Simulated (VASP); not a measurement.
# Si (Imma) in VASP: G0W0 quasiparticle levels with PBEsol

Aim: the G0W0 quasiparticle levels of Si with PBEsol.

Everything below comes from runs of VASP 6.6.1. Logs are shortened: lines on timing, memory, paths and dates and some standing lists are left out, and cuts for length are marked.

### Step 1. The cell of the first run

Symmetry: Imma, No. 74, orthorhombic system. Conventional cell: a = 3.840 Å, b = 3.881 Å, c = 5.413 Å, α = 90.00°, β = 90.00°, γ = 90.00°. Si (site symmetry mm2) has 4 Si at 2.35 to 2.36 Å within 3.1 Å.

### Step 2. G0W0 quasiparticle levels, PBEsol

The input, POSCAR:

```
Si
1.0
    0.0144571039      2.7295416308      2.7066447005
    2.7295416308      0.0144571039      2.7066447005
    2.7439987347      2.7439987347      0.0000000000
Si
2
Direct
    0.0007249342      0.0007249342     -0.0007249342
    0.2492750658      0.2492750658      0.2507249342
```

The input, INCAR.step1:

```
  PREC = Accurate
  ENCUT = 500
  EDIFF = 1E-8
  ISMEAR = 0
  SIGMA = 0.01
  LREAL = F
  LASPH = T
  NELM = 80
  ALGO = Normal
  LWAVE = T
  LCHARG = F
  GGA = PS
```

The input, INCAR.step2:

```
  PREC = Accurate
  ENCUT = 500
  EDIFF = 1E-8
  ISMEAR = 0
  SIGMA = 0.01
  LREAL = F
  LASPH = T
  NELM = 1
  ALGO = Exact
  LWAVE = T
  LCHARG = F
  GGA = PS
  NBANDS = 225
  LOPTICS = T
  ISTART = 1
```

The input, INCAR.step3:

```
  PREC = Accurate
  ENCUT = 500
  EDIFF = 1E-8
  ISMEAR = 0
  SIGMA = 0.01
  LREAL = F
  LASPH = T
  ALGO = EVGW0
  LWAVE = F
  LCHARG = F
  GGA = PS
  NELMGW = 1
  NBANDS = 225
  ENCUTGW = 180.0
  NOMEGA = 96
  PRECFOCK = Fast
  ISTART = 1
  NBANDSGW = 12
  OMEGAMAX = 20
```

The input, KPOINTS:

```
Automatic mesh
0
Gamma
  4 4 4
```

Potentials or basis: VASP PAW PBE potentials, release 64 (Si_GW).

Command:

```
$ cat potpaw_PBE.64/Si_GW/POTCAR > POTCAR
$ cp INCAR.step1 INCAR
$ mpirun -np 1 vasp_std > vasp.out
$ cp INCAR.step2 INCAR
$ mpirun -np 1 vasp_std > vasp.out
$ cp INCAR.step3 INCAR
$ mpirun -np 1 vasp_std > vasp.out
```

OUTCAR:

```text
PREC = Accurate
   ENCUT = 500
   EDIFF = 1E-8
   ISMEAR = 0
   LREAL = F
   LASPH = T
   GGA = PS
   NELMGW = 1
   ENCUTGW = 180.0
   PRECFOCK = Fast
   ISTART = 1

 ion  position               nearest neighbor table
   1  0.001  0.001  0.999-   2 2.35   2 2.35   2 2.36   2 2.36
   2  0.249  0.249  0.251-   1 2.35   1 2.35   1 2.36   1 2.36

  LATTYP: Found a body centered orthorhombic cell.
 ALAT       =     3.8397093609
 B/A-ratio  =     1.0106494687
 C/A-ratio  =     1.4098174867

  Lattice vectors:

 A1 = (   2.7295416308,   0.0144571039,  -2.7066447005)
 A2 = (  -2.7295416308,  -0.0144571039,  -2.7066447005)
 A3 = (   0.0144571039,   2.7295416308,   2.7066447005)

Analysis of symmetry for initial positions (statically):
=====================================================================
 Subroutine PRICEL returns:
 Original cell was already a primitive cell.

 Routine SETGRP: Setting up the symmetry group for a
 body centered orthorhombic supercell.

 Subroutine GETGRP returns: Found  8 space group operations
 (whereof  4 operations were pure point group operations)
 out of a pool of  8 trial point group operations.

The static configuration has the point symmetry C_2v.
 The point group associated with its full space group is D_2h.

Analysis of symmetry for dynamics (positions and initial velocities):
=====================================================================
 Subroutine PRICEL returns:
 Original cell was already a primitive cell.

 Routine SETGRP: Setting up the symmetry group for a
 body centered orthorhombic supercell.

 Subroutine GETGRP returns: Found  8 space group operations
 (whereof  4 operations were pure point group operations)
 out of a pool of  8 trial point group operations.

The dynamic configuration has the point symmetry C_2v.
 The point group associated with its full space group is D_2h.

 Subroutine INISYM returns: Found  8 space group operations
 (whereof  4 operations are pure point group operations),
 and found     1 'primitive' translations

----------------------------------------------------------------------------------------

                                     Primitive cell

  volume of cell :      40.3300

  direct lattice vectors                    reciprocal lattice vectors
     0.014457104  2.729541631  2.706644701    -0.184156329  0.184156329  0.184730563
     2.729541631  0.014457104  2.706644701     0.184156329 -0.184156329  0.184730563
     2.743998735  2.743998735  0.000000000     0.182215827  0.182215827 -0.184730563

  length of vectors
     3.844025502  3.844025502  3.880600226     0.319299997  0.319299997  0.317065603

  position of ions in fractional coordinates (direct lattice)
     0.000724934  0.000724934  0.999275066
     0.249275066  0.249275066  0.250724934

  ion indices of the primitive-cell ions
   primitive index   ion index
                 1           1
                 2           2

----------------------------------------------------------------------------------------

 KPOINTS: Automatic mesh

Automatic generation of k-mesh.
 Grid dimensions read from file:
 generate k-points for:    4    4    4

 Generating k-lattice:

  Cartesian coordinates                     Fractional coordinates (reciprocal lattice)
    -0.046039082  0.046039082  0.046182641     0.250000000  0.000000000  0.000000000
     0.046039082 -0.046039082  0.046182641     0.000000000  0.250000000  0.000000000
     0.045553957  0.045553957 -0.046182641    -0.000000000 -0.000000000  0.250000000

  Length of vectors
     0.079824999  0.079824999  0.079266401

  Shift w.r.t. Gamma in fractional coordinates (k-lattice)
     0.000000000  0.000000000  0.000000000

 Subroutine IBZKPT returns following result:
 ===========================================

 Found     18 irreducible k-points:

 Following reciprocal coordinates:
            Coordinates               Weight
  0.000000  0.000000  0.000000      1.000000
  0.250000 -0.000000  0.000000      4.000000
  0.500000 -0.000000  0.000000      2.000000
  0.250000  0.250000  0.000000      2.000000
  0.500000  0.250000  0.000000      4.000000
 -0.250000  0.250000  0.000000      2.000000
[... 10 lines left out ...]
  0.250000  0.250000  0.500000      2.000000
 -0.250000  0.250000  0.500000      2.000000
   k-points           NKPTS =     18   k-points in BZ     NKDIM =     64   number of bands    NBANDS=    225
   number of dos      NEDOS =    301   number of ions     NIONS =      2
   total plane-waves  NPLWV =  21952
   dimension x,y,z NGX =    28 NGY =   28 NGZ =   28
   dimension x,y,z NGXF=    56 NGYF=   56 NGZF=   56
   ions per type =               2
   NGX,Y,Z   is equivalent  to a cutoff of  12.11, 12.11, 12.00 a.u.
   NGXF,Y,Z  is equivalent  to a cutoff of  24.22, 24.22, 23.99 a.u.
 SYSTEM =  unknown system
   PREC   = accura    normal or accurate (medium, high low for compatibility)
   ISTART =      1    job   : 0-new  1-cont  2-samecut
   ICHARG =      0    charge: 1-file 2-atom 10-const
   ISPIN  =      1    spin polarized calculation?
   LNONCOLLINEAR =      F non collinear calculations
   LSORBIT =      F    spin-orbit coupling
   LASPH  =      T    aspherical Exc in radial PAW
   ENCUT  =  500.0 eV  36.75 Ry    6.06 a.u.   7.01  7.01  7.08*2*pi/ulx,y,z
   NELM   =     60;   NELMIN=  2; NELMDL=  0     # of ELM steps
   EDIFF  = 0.1E-07   stopping-criterion for ELM
   LREAL  =      F    real-space projection
   EDIFFG = 0.1E-06   stopping-criterion for IOM
   NSW    =      0    number of steps for IOM
   IBRION =     -1    ionic relax: 0-MD 1-quasi-New 2-CG
   NFREE  =      0    steps in history (QN), initial steepest desc. (CG)
   ISIF   =      0    stress and relaxation
   ISYM   =      3    0-nonsym 1-usesym 2-fastsym
   POTIM  = 0.5000    time-step for ionic-motion
   TEBEG  =    0.0;   TEEND  =   0.0 temperature during run
   PSTRESS=    0.0 pullay stress
   NELECT =       8.0000    total number of electrons
   NUPDOWN=      -1.0000    fix difference up-down
   EMIN   =  10.00;   EMAX   =-10.00  energy-range for DOS
   EFERMI =   0.00;   METHOD = LEGACY
   ISMEAR =     0;   SIGMA  =   0.01  broadening in eV -4-tet -1-fermi 0-gaus
   EFERMI_NEDOS =   21; number of points for ismear=-14 and -15
   IALGO  =     38    algorithm
   IMIX   =      4    mixing-type and parameters
     AMIX     =   0.40;   BMIX     =  1.00
     AMIX_MAG =   1.60;   BMIX_MAG =  1.00
  volume/ion in A,a.u.               =      20.17       136.08
  Fermi-wavevector in a.u.,A,eV,Ry     =   0.954762  1.804239 12.402681  0.911571
  Thomas-Fermi vector in A             =   2.083539
   LORBIT       =      0    0 simple, 1 ext, 2 COOP (PROOUT), +10 PAW based schemes
   GGA     = PS    functional components
   LHFCALC =     T    Hartree Fock is set to
   PRECFOCK=fast      Normal, Fast or Accurate (Low or Medium for compatibility)
   ENCUT4O =  -1.0   cutoff for four orbital integrals eV
   NKREDX  =     1    reduce k-point grid by
   NKREDY  =     1    reduce k-point grid by
   NKREDZ  =     1    reduce k-point grid by
   AEXX    =    1.0000 exact exchange contribution
   HFSCREEN=    0.0000 screening length (either q_TF or 0.3 A-1)
   HFSCREENC=   0.0000 screening length for correlation (either q_TF or 0.3 A-1)
   ENCUTFOCK=  -1.0 apply spherical cutoff to Coloumb kernel
   IVDW    =     0    specifies the selected vdW correction
   LEPSILON=     F    determine dielectric tensor
   LRPA    =     F    only Hartree local field effects (RPA)
   LRPAFORCE           =     F    calculate RPA forces
   ENCUTGW             = 180.0    cutoff for response function in eV
   ENCUTGWSOFT         = 144.0    soft cutoff for Coulomb kernel in GW response function in eV
   ENCUTLF             =  -1.0    cutoff for local field effects
   NELMGW              =     1    number of iterations in solving QP/BSE equation
   NELMHF              =     1    number of iterations in the inner HF iteration
   NKREDLFX            =     1    NKREDLFY  =   1   NKREDLFZ  =   1
 non-spin polarized calculation
 Gauss-broadening in eV      SIGMA  =   0.01
  energy-cutoff  :      500.00
  volume of cell :       40.33
 maximum number of plane-waves:      1040
  NGX = 16; NGY = 16; NGZ = 16
   NGX = 13   NGY = 13   NGZ = 15
 maximum number of plane-waves:       229

 QP shifts <psi_nk| G(iteration)W_0 |psi_nk>: iteration 1
 for sc-GW calculations column KS-energies equals QP-energies in previous step
 and V_xc(KS)=  KS-energies - (<T + V_ion + V_H > + <T+V_H+V_ion>^1  + <V_x>^1)

 k-point   1 :       0.0000    0.0000    0.0000
  band No.  KS-energies  QP-energies   sigma(KS)   V_xc(KS)     V^pw_x(r,r')   Z            occupation Imag(sigma)

      1      -6.5542      -7.0187     -11.1182     -10.4562     -17.4380       0.7017       2.0000       1.1479
      2       5.3296       4.7497     -12.1290     -11.3671     -12.9565       0.7612       2.0000       0.0154
      3       5.4275       4.8457     -12.1673     -11.4036     -12.9834       0.7619       2.0000       0.0151
      4       5.4353       4.8555     -12.1328     -11.3705     -12.9418       0.7606       2.0000       0.0147
      5       7.8469       7.9490      -9.9966     -10.1310      -5.5802       0.7598       0.0000      -0.0737
      6       7.8604       7.9636     -10.0214     -10.1575      -5.5910       0.7582       0.0000      -0.0745
      7       7.9642       8.0655     -10.0126     -10.1463      -5.5583       0.7580       0.0000      -0.0757
      8       8.6463       8.8352     -10.8004     -11.0543      -5.8328       0.7438       0.0000      -0.0961
      9      12.9856      13.1319      -9.8400     -10.0322      -4.1950       0.7613       0.0000      -0.2093
     10      13.0644      12.9893      -8.1250      -8.0290      -2.6249       0.7826       0.0000      -0.2797
     11      13.1360      13.2810      -9.8493     -10.0411      -4.1673       0.7558       0.0000      -0.2191
     12      16.3583      16.2554      -8.6285      -8.4917      -2.2475       0.7521       0.0000      -0.5809

 k-point   2 :       0.2500   -0.0000    0.0000
  band No.  KS-energies  QP-energies   sigma(KS)   V_xc(KS)     V^pw_x(r,r')   Z            occupation Imag(sigma)
[... 257 lines left out ...]
      1      -2.2592      -2.7487     -11.6851     -10.9726     -16.0299       0.6871       2.0000       0.4474
      2      -2.2592      -2.7487     -11.6851     -10.9726     -16.0299       0.6871       2.0000       0.4474
      3       1.5014       0.9519     -10.7865     -10.0357     -12.8513       0.7320       2.0000       0.0709
      4       1.5014       0.9519     -10.7865     -10.0357     -12.8513       0.7320       2.0000       0.0709
      5       9.6223       9.6281      -9.6874      -9.6951      -4.8990       0.7555       0.0000      -0.1038
      6       9.6223       9.6281      -9.6874      -9.6951      -4.8990       0.7555       0.0000      -0.1038
      7      10.3784      10.4953     -10.0226     -10.1797      -4.6697       0.7439       0.0000      -0.1497
      8      10.3784      10.4953     -10.0226     -10.1797      -4.6697       0.7439       0.0000      -0.1497
      9      15.7605      15.8082     -10.6673     -10.7332      -3.8835       0.7239       0.0000      -0.5254
     10      15.7605      15.8082     -10.6673     -10.7332      -3.8835       0.7239       0.0000      -0.5254
     11      18.2114      18.2766     -10.3847     -10.4729      -3.3838       0.7386       0.0000      -0.7129
     12      18.2114      18.2766     -10.3847     -10.4729      -3.3838       0.7386       0.0000      -0.7129
```

Run time: 3.2 min. Hardware: 1 thread of Intel Xeon 6975P-C (Granite Rapids), shared host; peak memory 0.6 GiB.

Results:

* Quasiparticle gap: 1.04 eV
* Least direct quasiparticle gap: 3.09 eV
* Band gap of the starting levels on the mesh: 0.42 eV
* Least direct gap of the starting levels on the mesh: 2.41 eV

Caveat: the k points lie up to 0.50 Å⁻¹ apart; screening cutoff and mesh are small and nothing is extrapolated, so the quasiparticle values aren't converged.

A closer look at the VASP input:

The output of the VASP run above holds a warning:

```
Automatic setting of frequency mesh for GW failed. Frequency mesh
properly not suitable for determining QP energies. Consider
increasing number of kpoints.
```

The frequency grid, with NOMEGA = 96 and OMEGAMAX = 20, is too coarse for a Kohn–Sham gap of 0.42 eV. The warning speaks of k-points, but it appears when OMEGAMAX/NOMEGA is more than about half the Kohn–Sham gap, and a denser frequency grid ends it on the same k mesh.

The run was repeated with this line in the INCAR, and nothing else changed:

```
NOMEGA = 192
```

The warning no longer appears. A third run, with NOMEGA = 288, tests whether that is enough.

|  | first run | second run | third run |
| --- | --- | --- | --- |
| quasiparticle gap (eV) | 1.04 | 1.02 | 1.02 |
| least direct quasiparticle gap (eV) | 3.09 | 3.08 | 3.08 |

Here the coarse grid did little harm: the three values of the gap lie within 0.02 eV, and those of the direct gap within 0.01 eV. That could only be known by checking. The k mesh, the bands and the response cutoff are unchanged, so this says nothing about their convergence.

All runs used VASP 6.6.1, the later ones in a build with local bug fixes that don't change this comparison. The second took 6.0 min on one core of an Intel Xeon Platinum 8375C, on a shared host.
